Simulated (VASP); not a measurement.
# SnO2 (Fm-3m) in VASP: dielectric tensor with r2SCAN

Aim: the dielectric tensor of SnO2 with r2SCAN.

All numbers are computed with VASP 6.6.1; they aren't measurements. Logs are shortened: lines on timing, memory, paths and dates and some standing lists are left out, and cuts for length are marked.

### Step 1. The cell of the first run

It takes space group Fm-3m (No. 225, cubic). The conventional cell has a = 5.067 Å, b = 5.067 Å, c = 5.067 Å, α = 90.00°, β = 90.00°, γ = 90.00°. Sn (site symmetry m-3m) has 8 O at 2.19 Å within 2.9 Å. Within 2.9 Å of O (site symmetry -43m) lie 4 Sn at 2.19 Å and 6 O at 2.53 Å.

### Step 2. Dielectric tensor, r2SCAN

INCAR reads:

```
SYSTEM = SnO2
  PREC = Accurate
  ENCUT = 520
  EDIFF = 1E-8
  ISMEAR = 0
  SIGMA = 0.01
  LREAL = .FALSE.
  LASPH = .TRUE.
  NELM = 100
  ALGO = Normal
  ISIF = 2
  LWAVE = .FALSE.
  LCHARG = .FALSE.
  METAGGA = R2SCAN
  LMIXTAU = .TRUE.
  LCALCEPS = .TRUE.
```

KPOINTS reads:

```
Automatic mesh
0
G
  8 8 8
  0 0 0
```

POSCAR reads:

```
SnO2
1.0
    0.0000000000      2.5334667554      2.5334667554
    2.5334667554      0.0000000000      2.5334667554
    2.5334667554      2.5334667554      0.0000000000
Sn O
1 2
Direct
    0.0000000000      0.0000000000      0.0000000000
    0.2500000000      0.2500000000      0.2500000000
    0.7500000000      0.7500000000      0.7500000000
```

Potentials or basis: VASP PAW PBE potentials, release 64 (Sn_d, O).

Command:

```console
cat potpaw_PBE.64/Sn_d/POTCAR potpaw_PBE.64/O/POTCAR > POTCAR
mpirun -np 1 vasp_std > vasp.out
```

OUTCAR:

```text
SYSTEM = SnO2
   PREC = Accurate
   ENCUT = 520
   EDIFF = 1E-8
   ISMEAR = 0
   LREAL = .FALSE.
   LASPH = .TRUE.
   NELM = 100
   ISIF = 2
   METAGGA = R2SCAN

 ion  position               nearest neighbor table
   1  0.000  0.000  0.000-   3 2.19   3 2.19   3 2.19   2 2.19   3 2.19   2 2.19   2 2.19   2 2.19

   2  0.250  0.250  0.250-   1 2.19   1 2.19   1 2.19   1 2.19
   3  0.750  0.750  0.750-   1 2.19   1 2.19   1 2.19   1 2.19

  LATTYP: Found a face centered cubic cell.
 ALAT       =     5.0669335108

  Lattice vectors:

 A1 = (   0.0000000000,   2.5334667554,   2.5334667554)
 A2 = (   2.5334667554,   0.0000000000,   2.5334667554)
 A3 = (   2.5334667554,   2.5334667554,   0.0000000000)

Analysis of symmetry for initial positions (statically):
=====================================================================
 Subroutine PRICEL returns:
 Original cell was already a primitive cell.

 Routine SETGRP: Setting up the symmetry group for a
 face centered cubic supercell.

 Subroutine GETGRP returns: Found 48 space group operations
 (whereof 48 operations were pure point group operations)
 out of a pool of 48 trial point group operations.

The static configuration has the point symmetry O_h .

Analysis of symmetry for dynamics (positions and initial velocities):
=====================================================================
 Subroutine PRICEL returns:
 Original cell was already a primitive cell.

 Routine SETGRP: Setting up the symmetry group for a
 face centered cubic supercell.

 Subroutine GETGRP returns: Found 48 space group operations
 (whereof 48 operations were pure point group operations)
 out of a pool of 48 trial point group operations.

The dynamic configuration has the point symmetry O_h .

 Subroutine INISYM returns: Found 48 space group operations
 (whereof 48 operations are pure point group operations),
 and found     1 'primitive' translations

----------------------------------------------------------------------------------------

                                     Primitive cell

  volume of cell :      32.5219

  direct lattice vectors                    reciprocal lattice vectors
     0.000000000  2.533466755  2.533466755    -0.197358027  0.197358027  0.197358027
     2.533466755  0.000000000  2.533466755     0.197358027 -0.197358027  0.197358027
     2.533466755  2.533466755  0.000000000     0.197358027  0.197358027 -0.197358027

  length of vectors
     3.582863045  3.582863045  3.582863045     0.341834130  0.341834130  0.341834130

  position of ions in fractional coordinates (direct lattice)
     0.000000000  0.000000000  0.000000000
     0.250000000  0.250000000  0.250000000
     0.750000000  0.750000000  0.750000000

  ion indices of the primitive-cell ions
   primitive index   ion index
                 1           1
                 2           2
                 3           3

----------------------------------------------------------------------------------------

 KPOINTS: Automatic mesh

Automatic generation of k-mesh.
 Grid dimensions read from file:
 generate k-points for:    8    8    8

 Generating k-lattice:

  Cartesian coordinates                     Fractional coordinates (reciprocal lattice)
    -0.024669753  0.024669753  0.024669753     0.125000000  0.000000000  0.000000000
     0.024669753 -0.024669753  0.024669753     0.000000000  0.125000000  0.000000000
     0.024669753  0.024669753 -0.024669753     0.000000000  0.000000000  0.125000000

  Length of vectors
     0.042729266  0.042729266  0.042729266

  Shift w.r.t. Gamma in fractional coordinates (k-lattice)
     0.000000000  0.000000000  0.000000000

 Subroutine IBZKPT returns following result:
 ===========================================

 Found     29 irreducible k-points:

 Following reciprocal coordinates:
            Coordinates               Weight
  0.000000  0.000000  0.000000      1.000000
  0.125000  0.000000  0.000000      8.000000
  0.250000  0.000000  0.000000      8.000000
  0.375000  0.000000  0.000000      8.000000
  0.500000  0.000000  0.000000      4.000000
  0.125000  0.125000  0.000000      6.000000
[... 16 lines left out ...]
  0.500000  0.250000  0.125000     48.000000
 -0.375000  0.250000  0.125000     24.000000
 [... further k-points ...]
   k-points           NKPTS =     29   k-points in BZ     NKDIM =     29   number of bands    NBANDS=     17
   number of dos      NEDOS =    301   number of ions     NIONS =      3
   total plane-waves  NPLWV =  21952
   dimension x,y,z NGX =    28 NGY =   28 NGZ =   28
   dimension x,y,z NGXF=    56 NGYF=   56 NGZF=   56
   ions per type =               1   2
   NGX,Y,Z   is equivalent  to a cutoff of  12.99, 12.99, 12.99 a.u.
   NGXF,Y,Z  is equivalent  to a cutoff of  25.98, 25.98, 25.98 a.u.
 SYSTEM =  SnO2
   PREC   = accura    normal or accurate (medium, high low for compatibility)
   ISTART =      0    job   : 0-new  1-cont  2-samecut
   ICHARG =      2    charge: 1-file 2-atom 10-const
   ISPIN  =      1    spin polarized calculation?
   LNONCOLLINEAR =      F non collinear calculations
   LSORBIT =      F    spin-orbit coupling
   LASPH  =      T    aspherical Exc in radial PAW
   ENCUT  =  520.0 eV  38.22 Ry    6.18 a.u.   6.66  6.66  6.66*2*pi/ulx,y,z
   NELM   =    100;   NELMIN=  2; NELMDL= -5     # of ELM steps
   EDIFF  = 0.1E-07   stopping-criterion for ELM
   LREAL  =      F    real-space projection
   EDIFFG = 0.1E-06   stopping-criterion for IOM
   NSW    =      0    number of steps for IOM
   IBRION =     -1    ionic relax: 0-MD 1-quasi-New 2-CG
   NFREE  =      0    steps in history (QN), initial steepest desc. (CG)
   ISIF   =      2    stress and relaxation
   ISYM   =      2    0-nonsym 1-usesym 2-fastsym
   POTIM  = 0.5000    time-step for ionic-motion
   TEBEG  =    0.0;   TEEND  =   0.0 temperature during run
   PSTRESS=    0.0 pullay stress
   NELECT =      26.0000    total number of electrons
   NUPDOWN=      -1.0000    fix difference up-down
   EMIN   =  10.00;   EMAX   =-10.00  energy-range for DOS
   EFERMI =   0.00;   METHOD = LEGACY
   ISMEAR =     0;   SIGMA  =   0.01  broadening in eV -4-tet -1-fermi 0-gaus
   EFERMI_NEDOS =   21; number of points for ismear=-14 and -15
   IALGO  =     38    algorithm
   IMIX   =      4    mixing-type and parameters
     AMIX     =   0.40;   BMIX     =  1.00
     AMIX_MAG =   1.60;   BMIX_MAG =  1.00
  volume/ion in A,a.u.               =      10.84        73.16
  Fermi-wavevector in a.u.,A,eV,Ry     =   1.519407  2.871263 31.410370  2.308597
  Thomas-Fermi vector in A             =   2.628397
   LORBIT       =      0    0 simple, 1 ext, 2 COOP (PROOUT), +10 PAW based schemes
   METAGGA = R2SCAN    functional components
   LHFCALC =     F    Hartree Fock is set to
   AEXX    =    0.0000 exact exchange contribution
   IVDW    =     0    specifies the selected vdW correction
   LEPSILON=     F    determine dielectric tensor
   LRPA    =     F    only Hartree local field effects (RPA)
   LRPA       =     F
 non-spin polarized calculation
 Gauss-broadening in eV      SIGMA  =   0.01
  energy-cutoff  :      520.00
  volume of cell :       32.52
 maximum number of plane-waves:       893
   NGX = 13   NGY = 13   NGZ = 13

 Total electronic dipole moment: p[elc]=(     0.00000    -0.00000    -0.00000 ) |e| Angst

 Total electronic dipole moment: p[elc]=(    -0.00000    -0.00000    -0.00000 ) |e| Angst

 number of electron      25.9999988 magnetization

 Free energy of the ion-electron system (eV)
  ---------------------------------------------------
  ext. energy  EPLUGINS =         0.00000000
  ---------------------------------------------------
  free energy    TOTEN  =       -41.48147166 eV

  energy without entropy =      -41.48147166  energy(sigma->0) =      -41.48147166

 E-fermi :   7.7790     XC(G=0): -12.7666

 val. band max:        7.7079933974   @ k =  -0.2500   0.5000   0.2500
 cond. band min:   10000.0000000000   @ k =   0.0000   0.0000   0.0000
 fundamental gap:   9992.2920066026
 Fermi energy:         7.7790464322

 k-point     1 :       0.0000    0.0000    0.0000
  band No.  band energies     occupation
      1     -13.4437      2.00000
      2     -13.4437      2.00000
      3     -13.4437      2.00000
      4     -13.2558      2.00000
      5     -13.2558      2.00000
      6     -12.9842      2.00000
[... 9 lines left out ...]
     16   10000.0000      0.00000
     17   10000.0000      0.00000

 k-point     2 :       0.1250    0.0000    0.0000
  band No.  band energies     occupation
      1     -13.5335      2.00000
      2     -13.4309      2.00000
      3     -13.4309      2.00000
      4     -13.2564      2.00000
      5     -13.2564      2.00000
      6     -12.8127      2.00000
[... 9 lines left out ...]
     16   10000.0000      0.00000
     17   10000.0000      0.00000

 k-point     3 :       0.2500    0.0000    0.0000
  band No.  band energies     occupation
      1     -13.7660      2.00000
      2     -13.4055      2.00000
      3     -13.4055      2.00000
      4     -13.2519      2.00000
      5     -13.2519      2.00000
      6     -12.2755      2.00000
[... 9 lines left out ...]
     16   10000.0000      0.00000
     17   10000.0000      0.00000

 k-point     4 :       0.3750    0.0000    0.0000
  band No.  band energies     occupation
      1     -13.9834      2.00000
      2     -13.3902      2.00000
      3     -13.3902      2.00000
      4     -13.2367      2.00000
      5     -13.2367      2.00000
      6     -11.4810      2.00000
[... 9 lines left out ...]
     16   10000.0000      0.00000
     17   10000.0000      0.00000
[... 343 lines left out ...]
      1     -13.8087      2.00000
      2     -13.5002      2.00000
      3     -13.3633      2.00000
      4     -13.2836      2.00000
      5     -13.2391      2.00000
      6     -11.8810      2.00000
[... 9 lines left out ...]
     16   10000.0000      0.00000
     17   10000.0000      0.00000

 k-point    23 :       0.5000    0.2500    0.1250
  band No.  band energies     occupation
      1     -13.9003      2.00000
      2     -13.5916      2.00000
      3     -13.3396      2.00000
      4     -13.2822      2.00000
      5     -13.2377      2.00000
      6     -11.1052      2.00000
[... 9 lines left out ...]
     16   10000.0000      0.00000
     17   10000.0000      0.00000

 k-point    24 :      -0.3750    0.2500    0.1250
  band No.  band energies     occupation
      1     -13.9448      2.00000
      2     -13.6206      2.00000
      3     -13.3341      2.00000
      4     -13.2784      2.00000
      5     -13.2348      2.00000
      6     -10.4224      2.00000
[... 9 lines left out ...]
     16   10000.0000      0.00000
     17   10000.0000      0.00000

 [... further k-points ...]

------------------------ aborting loop because EDIFF is reached ----------------------------------------

            Ionic dipole moment: p[ion]=(     0.00000     0.00000     0.00000 ) |e| Angst

 Total electronic dipole moment: p[elc]=(     0.00000     0.00000     0.00682 ) |e| Angst

 MACROSCOPIC STATIC DIELECTRIC TENSOR (including local field effects)
 ------------------------------------------------------
           4.795342     0.000000    -0.000000
          -0.000000     4.795342    -0.000000
           0.000000     0.000000     4.795342
 ------------------------------------------------------

 PIEZOELECTRIC TENSOR (including local field effects) (e Angst)
          XX          YY          ZZ          XY          YZ          ZX
  --------------------------------------------------------------------------------
  x     0.00000     0.00000     0.00000     0.00000     0.00000     0.00000
  y     0.00000     0.00000     0.00000     0.00000     0.00000     0.00000
  z     0.00000     0.00000     0.00000     0.00000     0.00000     0.00000

 PIEZOELECTRIC TENSOR (including local field effects) (C/m^2)
          XX          YY          ZZ          XY          YZ          ZX
  --------------------------------------------------------------------------------
  x     0.00000     0.00000     0.00000     0.00000     0.00000     0.00000
  y     0.00000     0.00000     0.00000     0.00000     0.00000     0.00000
  z     0.00000     0.00000     0.00000     0.00000     0.00000     0.00000

 BORN EFFECTIVE CHARGES (including local field effects) (in |e|, cummulative output)
 ---------------------------------------------------------------------------------
 ion    1
    1     4.49409    -0.00000     0.00000
    2     0.00000     4.49409    -0.00000
    3     0.00000     0.00000     4.49409
 ion    2
    1    -2.24705     0.00000    -0.00000
    2     0.00000    -2.24705     0.00000
    3     0.00000     0.00000    -2.24705
 ion    3
    1    -2.24705     0.00000     0.00000
    2     0.00000    -2.24705     0.00000
    3     0.00000    -0.00000    -2.24705

  FORCE on cell =-STRESS in cart. coord.  units (eV):
  Direction    XX          YY          ZZ          XY          YZ          ZX
  --------------------------------------------------------------------------------------
  -------------------------------------------------------------------------------------
  Total        0.2791886      0.2791886      0.2791886      0.0000000      0.0000000      0.0000000
  in kB       13.7541160     13.7541160     13.7541160      0.0000000      0.0000000      0.0000000
  external PRESSURE =      13.7541160 kB  Pullay stress =       0.0000000 kB

 VOLUME and BASIS-vectors are now :
 -----------------------------------------------------------------------------
  energy-cutoff  :      520.00
  volume of cell :       32.52
      direct lattice vectors                 reciprocal lattice vectors
     0.000000000  2.533466755  2.533466755    -0.197358027  0.197358027  0.197358027
     2.533466755  0.000000000  2.533466755     0.197358027 -0.197358027  0.197358027
     2.533466755  2.533466755  0.000000000     0.197358027  0.197358027 -0.197358027

 POSITION                                       TOTAL-FORCE (eV/Angst)
 -----------------------------------------------------------------------------------
      0.00000      0.00000      0.00000        -0.000000     -0.000000     -0.000000
      1.26673      1.26673      1.26673         0.000000     -0.000000      0.000000
      3.80020      3.80020      3.80020         0.000000      0.000000     -0.000000
 -----------------------------------------------------------------------------------
    total drift:                                0.000000     -0.000000      0.000000

  FREE ENERGIE OF THE ION-ELECTRON SYSTEM (eV)
  ---------------------------------------------------
  free  energy   TOTEN  =       -41.4814716613 eV

  energy  without entropy=      -41.4814716613  energy(sigma->0) =      -41.48147166
```

It took 60 min on 1 thread of Intel Xeon Platinum 8488C (Sapphire Rapids), shared host; peak memory 0.45 GiB.

Results:

| Property | Result |
| --- | --- |
| Band gap on the k mesh | 0.86 eV (least direct gap 2.29 eV) |
| Electronic dielectric tensor (diagonal) | 4.80 |
| Born charges (mean of the diagonal) | Sn +4.49; O -2.25 e |

Levels at points of the mesh, in eV from the valence-band top:
```
           k point  band 9  band 10  band 11  band 12  band 13  band 14  band 15  band 16  band 17
(0.00, 0.00, 0.00)   -3.03    -3.03    -1.44    -1.44    -1.44     0.86     7.89     7.89     7.89
(0.50, 0.00, 0.00)   -3.98    -3.48    -3.48    -2.21    -2.21     5.54     8.62    11.40    11.40
(0.50, 0.50, 0.00)   -5.65    -5.65    -0.21    -0.21    -0.13     3.85     8.09    10.48    13.37
```

Electronic dielectric tensor:
```
4.80 0.00 0.00
0.00 4.80 0.00
0.00 0.00 4.80
```

Born effective charge tensors (e):
atom 1, Sn
```
4.49 0.00 0.00
0.00 4.49 0.00
0.00 0.00 4.49
```
atom 2, O
```
-2.25  0.00  0.00
 0.00 -2.25  0.00
 0.00  0.00 -2.25
```
atom 3, O
```
-2.25  0.00  0.00
 0.00 -2.25  0.00
 0.00  0.00 -2.25
```

Dipole moments of the cell (e·Å, modulo the quantum; the electronic one includes what the last applied field induces): ionic 0.000, 0.000, 0.000; electronic 0.000, 0.000, 0.007

Caveat: the PAW data sets were made with another functional, which shifts forces and pressure a little; spin-orbit coupling is left out, which moves the levels of the heavy elements. A k mesh can miss the band edges.

Where the log of VASP gives a gap of about 10000 eV, its empty bands hold a placeholder energy. The results here don't use that gap.

Checking the settings:

The output of the VASP run above holds a warning:

```
One or more components of EFIELD_PEAD are too large for comfort. In
all probability, you are too near to the onset of Zener tunneling.
Possible SOLUTIONS:
) Choose a smaller electric field.
) Use a less dense grid of k-points.
```

The finite field is too strong for this gap and k mesh. Near the onset of Zener tunnelling the polarised state is no longer stable, and the response needn't be linear. A weaker field also needs a tight EDIFF, as the signal shrinks with it.

So the calculation was run again with this line in the INCAR, all else as before:

```
EFIELD_PEAD = 0.002 0.002 0.002
```

The warning no longer appears.

|  | first run | second run |
| --- | --- | --- |
| electronic dielectric constant, mean of the diagonal | 4.80 | 4.70 |
| largest Born charge in size, mean of the diagonal (e) | 4.49 | 4.47 |

With the change the dielectric constant falls by 0.10 (2.1 %) and the largest Born charge falls by 0.02 e. The weaker field's signal is nearer the noise of the electronic convergence, so the difference is a guide to the uncertainty rather than a correction.

Both runs used VASP 6.6.1, the later one in a build with local bug fixes that don't change this comparison. The second took 21 min on one core of an Intel Xeon 6975P-C, on a shared host.
